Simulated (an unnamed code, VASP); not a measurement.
# SnO2 in two plane-wave programs, part 3 of 3

Aim: how closely do two programs agree when they are given the same cell, functional and k mesh? The cell is taken from a series of runs on this material, whose earlier steps may have relaxed, scaled, displaced or heated it; both programs get it as it stands.

VASP 6.6.1 and the unnamed code.

So far: VASP: zone-centre phonons, PBE, pair 1; the unnamed code: zone-centre phonons, PBE, pair 1; Comparison; VASP: zone-centre phonons, PBE, pair 2; the unnamed code: zone-centre phonons, PBE, pair 2; Differences.

### 8. The unnamed code: zone-centre phonons, PBE, pair 3

Level of this step: the unnamed code beside VASP: Kohn-Sham DFT, plane waves, PBE (unnamed code).

Second derivatives magnify differences that forces hide, and they need a tight electronic threshold.

The cell is taken from a series of runs on this material, whose earlier steps may have relaxed, scaled, displaced or heated it; both programs get it as it stands.

Contents of input.yaml:

```yaml
crystal:
  lattice:
    - [3.1014260212, 0.0, 0.0]
    - [-1.5507130106, 2.7127728596, 0.0]
    - [0.0, 0.0, 28.7]
  atoms:
    - { symbol: Sn, position: [0.3337376726, 0.6674753452, 0.3484320557] }
    - { symbol: O, position: [0.666464497, 0.332928994, 0.3912514026] }
    - { symbol: O, position: [0.666464497, 0.332928994, 0.3056127089] }
  periodic: [true, true, false]
kpoints:
  mp_grid: { grid: [12, 12, 1] }
hamiltonian:
  xc: pbe
  pseudopotentials: { kind: paw, paw: { folder: soft_1 } }
scf:
  occupations: { method: fixed }
output:
  eigenvalues: true
phonons:
  method: dfpt
```

Launch:

```sh
$ dft run input.yaml --threads 4 --pin off --max-ram 16384MiB --backend cpu --events-out ev --progress --plain --runs-dir out
```

Numbers of over 12 decimals in the logs are rounded to 6 here.

The program printed:

```text
[...]
Crystal: 3 atoms, lattice volume = 241.466 Å³
Basis set: ecut = 420 eV, 4663 PW (Γ), exchange–correlation on 48×48×384 points (8 copies of the dense FFT grid, shifted against one another)
Bands: 17, of which v1, the nominal top of the filled ones, is band 13 counted from 1 (12 counted from 0)
Symmetry: 4 space group operations
[...]
k-point 2: bands = [... 9 lower, -10.1488, -10.1291, -9.2764, -8.9242, -6.6560, -1.6823, -0.2614, 0.2511]
  k-point 42: bands = [... 9 lower, -11.6376, -11.4675, -9.9767, -8.4817, -4.4474, -3.1526, 0.9174, 1.3181]
[...]
ASR residual: 1.379e-4 → 0.000e0 eV/Å²; symmetrization residual: 1.298e-5 eV/Å²
[...]
ASR residual per site (eV/Å²): 1.38e-4 4.07e-5 4.58e-5
  Γ frequencies (cm⁻¹): -105.36 -85.23 0.00 0.00 0.00 316.43 320.47 506.19 618.40
[...]
[key lines of the parts left out:]
SCF converged after 10 iterations
Free energy (F): -7157.148863 eV
Fermi energy:    -8.415823 eV
```

Wall time 50 s (4 threads of Arm Neoverse V1, shared host); peak memory 0.97 GiB.

### 9. VASP: zone-centre phonons, PBE, pair 3

The same cell, functional and mesh now go to VASP, with its own data sets.

Contents of INCAR:

```
SYSTEM = SnO2
PREC = Accurate
ENCUT = 600
EDIFF = 1E-08
NELM = 120
ISMEAR = 0
SIGMA = 0.01
LREAL = .FALSE.
ALGO = Normal
GGA = PE
NBANDS = 19
LORBIT = 11
LWAVE = .FALSE.
LCHARG = .FALSE.
ISIF = 2
LDIPOL = .TRUE.
IDIPOL = 3
DIPOL = 0.5 0.5 0.348
LVHAR = .TRUE.
IBRION = 8
LASPH = .TRUE.
GGA_COMPAT = .FALSE.
EFERMI = MIDGAP
NELMDL = -8
KPAR = 2
```

Contents of POSCAR:

```
SnO2
1.0
    3.1014260212      0.0000000000      0.0000000000
   -1.5507130106      2.7127728596      0.0000000000
    0.0000000000      0.0000000000     28.7000000000
Sn O
1 2
Direct
    0.3337376726      0.6674753452      0.3484320557
    0.6664644970      0.3329289940      0.3912514026
    0.6664644970      0.3329289940      0.3056127089
```

Contents of KPOINTS:

```
Automatic mesh
0
Gamma
12 12 1
0 0 0
```

Potentials, in the order of the species: Sn_d and O (PBE family, release 64).

Launch:

```sh
$ mpirun -np 2 vasp_std
```

The program printed:

```text
[... set-up lines as in an earlier step ...]
 entering main loop
       N       E                     dE             d eps       ncg     rms          rms(c)
DAV:   1     0.250776911121E+03    0.25078E+03   -0.12374E+04  1842   0.126E+03
DAV:   2     0.179782624236E+02   -0.23280E+03   -0.22417E+03  2210   0.284E+02
DAV:   3    -0.186761562971E+02   -0.36654E+02   -0.36336E+02  2014   0.134E+02
DAV:   4    -0.197028648786E+02   -0.10267E+01   -0.10259E+01  2331   0.274E+01
[...]
DAV:  27    -0.167301603072E+02   -0.19633E-07    0.59357E-11  1629   0.815E-05    0.563E-06
DAV:  28    -0.167301603192E+02   -0.11999E-07    0.52335E-11  1518   0.683E-05    0.484E-06
DAV:  29    -0.167301603229E+02   -0.36339E-08    0.11800E-10  1480   0.447E-05
   1 F= -.16730160E+02 E0= -.16730160E+02  d E =0.000000E+00
 Linear response reoptimize wavefunctions to high precision
DAV:   1    -0.167301603244E+02   -0.15125E-08    0.13080E-10  1531   0.338E-05
DAV:   2    -0.167301603244E+02    0.90949E-11    0.12827E-10  1313   0.160E-05
 Linear response DOF=           6
 Linear response progress:
[...]
RMM:  12    -0.357666504653E+00   -0.33126E-06   -0.30389E-08  3302   0.968E-05    0.802E-06
RMM:  13    -0.357666440847E+00    0.63806E-07    0.68995E-09  3435   0.452E-05    0.142E-06
RMM:  14    -0.357666450704E+00   -0.98561E-08   -0.15448E-08  3417   0.224E-05    0.108E-06
 first order change of Fermi-energy  -0.15374E-01
 force on displaced ion       2 direction 2 :   0.000  -2.151   0.116
 Linear response progress:
  Degree of freedom:   6/  6
       N       E                     dE             d eps       ncg     rms          rms(c)
RMM:   1    -0.409143965008E+00   -0.40914E+00    0.32587E-01  3714   0.437E+00
RMM:   2    -0.392117738546E+00    0.17026E-01   -0.23733E-02  3157   0.115E+00    0.416E-01
RMM:   3    -0.393732998952E+00   -0.16153E-02   -0.18720E-02  3045   0.772E-01    0.448E-01
RMM:   4    -0.390315172763E+00    0.34178E-02   -0.42526E-03  2931   0.398E-01    0.642E-02
[...]
RMM:  22    -0.391234909059E+00   -0.44788E-07    0.70362E-09  3086   0.148E-05    0.321E-07
RMM:  23    -0.391234929239E+00   -0.20180E-07   -0.54652E-09  2951   0.129E-05    0.120E-07
RMM:  24    -0.391234939608E+00   -0.10370E-07   -0.92401E-09  2761   0.123E-05    0.637E-08
 first order change of Fermi-energy  -0.81845E+00
 force on displaced ion       2 direction 3 :  -0.000   0.114 -18.324
 Linear response finished
```

Hardware: 2 MPI ranks of AMD EPYC 7R43 (Zen 3), shared host.

OUTCAR, selected parts (step 9):

```text
  Total       -0.1054521     -0.6494187      0.0869879      0.0000000      0.0000000      0.0000000
  in kB       -0.6996954     -4.3090210      0.5771815      0.0000000      0.0000000      0.0000000
  external PRESSURE =      -1.4771783 kB  Pullay stress =       0.0000000 kB

 POSITION                                       TOTAL-FORCE (eV/Angst)
 -----------------------------------------------------------------------------------
      0.00000      1.81071     10.00000        -0.000000      0.003234     -0.000000
      1.55071      0.90316     11.22892         0.000000     -0.001617      0.067537
      1.55071      0.90316      8.77108         0.000000     -0.001617     -0.067537
 -----------------------------------------------------------------------------------
    total drift:                                0.000001     -0.000460     -0.000098

[... 1 part as in an earlier step ...]

[... 1 further part left out ...]
```

### 10. Side by side

Both answers:

```csv
quantity,unnamed code,VASP,difference
frequency 3 of the sorted lists (cm⁻¹),0.0,-38.1,+38.1
```

That frequency is where the two lists differ most. Here are all the zone-centre modes by rising frequency (cm⁻¹; imaginary ones negative). Three are rigid translations and should lie at zero:

```
program                                                       modes
 unnamed   -105.4, -85.2, 0.0, 0.0, 0.0, 316.4, 320.5, 506.2, 618.4
   VASP  -91.2, -69.9, -38.1, -0.1, 0.0, 321.4, 325.4, 532.7, 619.6
```

Not compared: the zone-centre modes one by one (VASP has an acoustic mode far from zero). Where the cell holds vacuum, a pressure given here is an average over it and none of the material.

### 11. Outcome

- difference in frequency 3 of the sorted lists (zone-centre phonons, PBE, pair 1): 38 cm⁻¹
- difference in frequency 3 of the sorted lists (zone-centre phonons, PBE, pair 2): 38 cm⁻¹
- difference in frequency 3 of the sorted lists (zone-centre phonons, PBE, pair 3): 38 cm⁻¹

**Reading.** The difference in frequency 3 of the sorted lists is 38 cm⁻¹ (zone-centre phonons, PBE, pair 1). What causes the difference of the zone-centre phonons, PBE, pair 1 pair stays open here. What causes the difference of the zone-centre phonons, PBE, pair 2 pair stays open here. What causes the difference of the zone-centre phonons, PBE, pair 3 pair stays open here. Such differences can come from data sets, numerical settings and the points named under the comparisons, not from the functional's error against experiment.

### A fault in the set-up: the dipole correction in a response run

Step 2, named below, is in an earlier part.

The input of VASP's phonon run in step 2 combines linear response (IBRION = 8) with the dipole correction (LDIPOL). VASP doesn't warn of that, but in this version the combination can spoil the modes that move atoms along the normal. The modes show it: a free slab can be moved in any direction at no cost, so three of them must be zero, yet only two lie within 10 cm⁻¹ of zero.

The rerun leaves the dipole correction out. Changes to INCAR:

```diff
-LDIPOL = .TRUE.
-IDIPOL = 3
-DIPOL = 0.5 0.5 0.348
-LVHAR = .TRUE.
-KPAR = 2
+KPAR = 8
```

KPAR shares the k points among the ranks. Before and after:

| run | LDIPOL |
| --- | --- |
| first run | on |
| rerun | off |
| finite displacements | on |

The modes in cm⁻¹, with imaginary ones negative and each column sorted, so that a row need not be the same vibration throughout:

| no. | first run | rerun | finite displacements | unnamed code, unchanged |
| --- | --- | --- | --- | --- |
| 1 | -47.0 | -47.2 | -53.1 | -69.4 |
| 2 | -47.0 | -47.2 | -53.1 | -69.4 |
| 3 | -38.4 | -0.2 | -0.1 | 0.0 |
| 4 | -0.2 | -0.2 | -0.1 | 0.0 |
| 5 | -0.2 | 0.0 | 0.0 | 0.0 |
| 6 | 329.8 | 329.8 | 329.8 | 324.9 |
| 7 | 329.8 | 329.8 | 329.8 | 324.9 |
| 8 | 540.3 | 512.2 | 514.7 | 513.4 |
| 9 | 620.9 | 620.2 | 620.1 | 619.6 |

Finite displacements (IBRION = 6) are an independent check, and do work with the dipole correction. Row by row, the rerun and that check differ most at no. 1 (-47.2 against -53.1 cm⁻¹) and no. 2 (-47.2 against -53.1 cm⁻¹). Where the two methods differ, the frequency stays in doubt. The first run was on 2 MPI ranks of AMD EPYC 7R43 (Zen 3), shared host. The new runs used another build of VASP 6.6.1, on 8 MPI ranks of AMD EPYC (Zen 4) in a virtual machine, shared host.

Other runs of this study shared this setting, and were rerun too (modes are numbered from the lowest):

| run | quantity | first | rerun |
| --- | --- | --- | --- |
| PBE phonon run, first cell vector 3.132 Å | mode 3 (cm⁻¹) | -38.0 | -0.2 |
|  | mode 8 (cm⁻¹) | 532.7 | 504.8 |
| PBE phonon run, first cell vector 3.101 Å (step 9) | mode 3 (cm⁻¹) | -38.1 | -0.1 |
|  | mode 8 (cm⁻¹) | 532.7 | 504.8 |

Row by row, the first run and the rerun differ most at no. 3 (-38.4 against -0.2 cm⁻¹) and no. 8 (540.3 against 512.2 cm⁻¹). Row by row, the rerun and the unnamed code differ most at no. 1 (-47.2 against -69.4 cm⁻¹) and no. 2 (-47.2 against -69.4 cm⁻¹). The new values replace the first ones. The other numbers above are still those of the first settings.

[Lines on the potential files, build, host, timing and source positions are cut from VASP's logs without a mark.]

[Logs are printed without paths, hosts, clocks, repeated set-up lines and the standing remarks that a program may print on its own settings, such as how far it seeks lower states.]

[Hosts, paths, dates, database ids (printed as entryN), source tags and the programs' standing remarks are cut or masked in the printed files.]

[VASP runs that did not converge can be left out without a line of their own.]
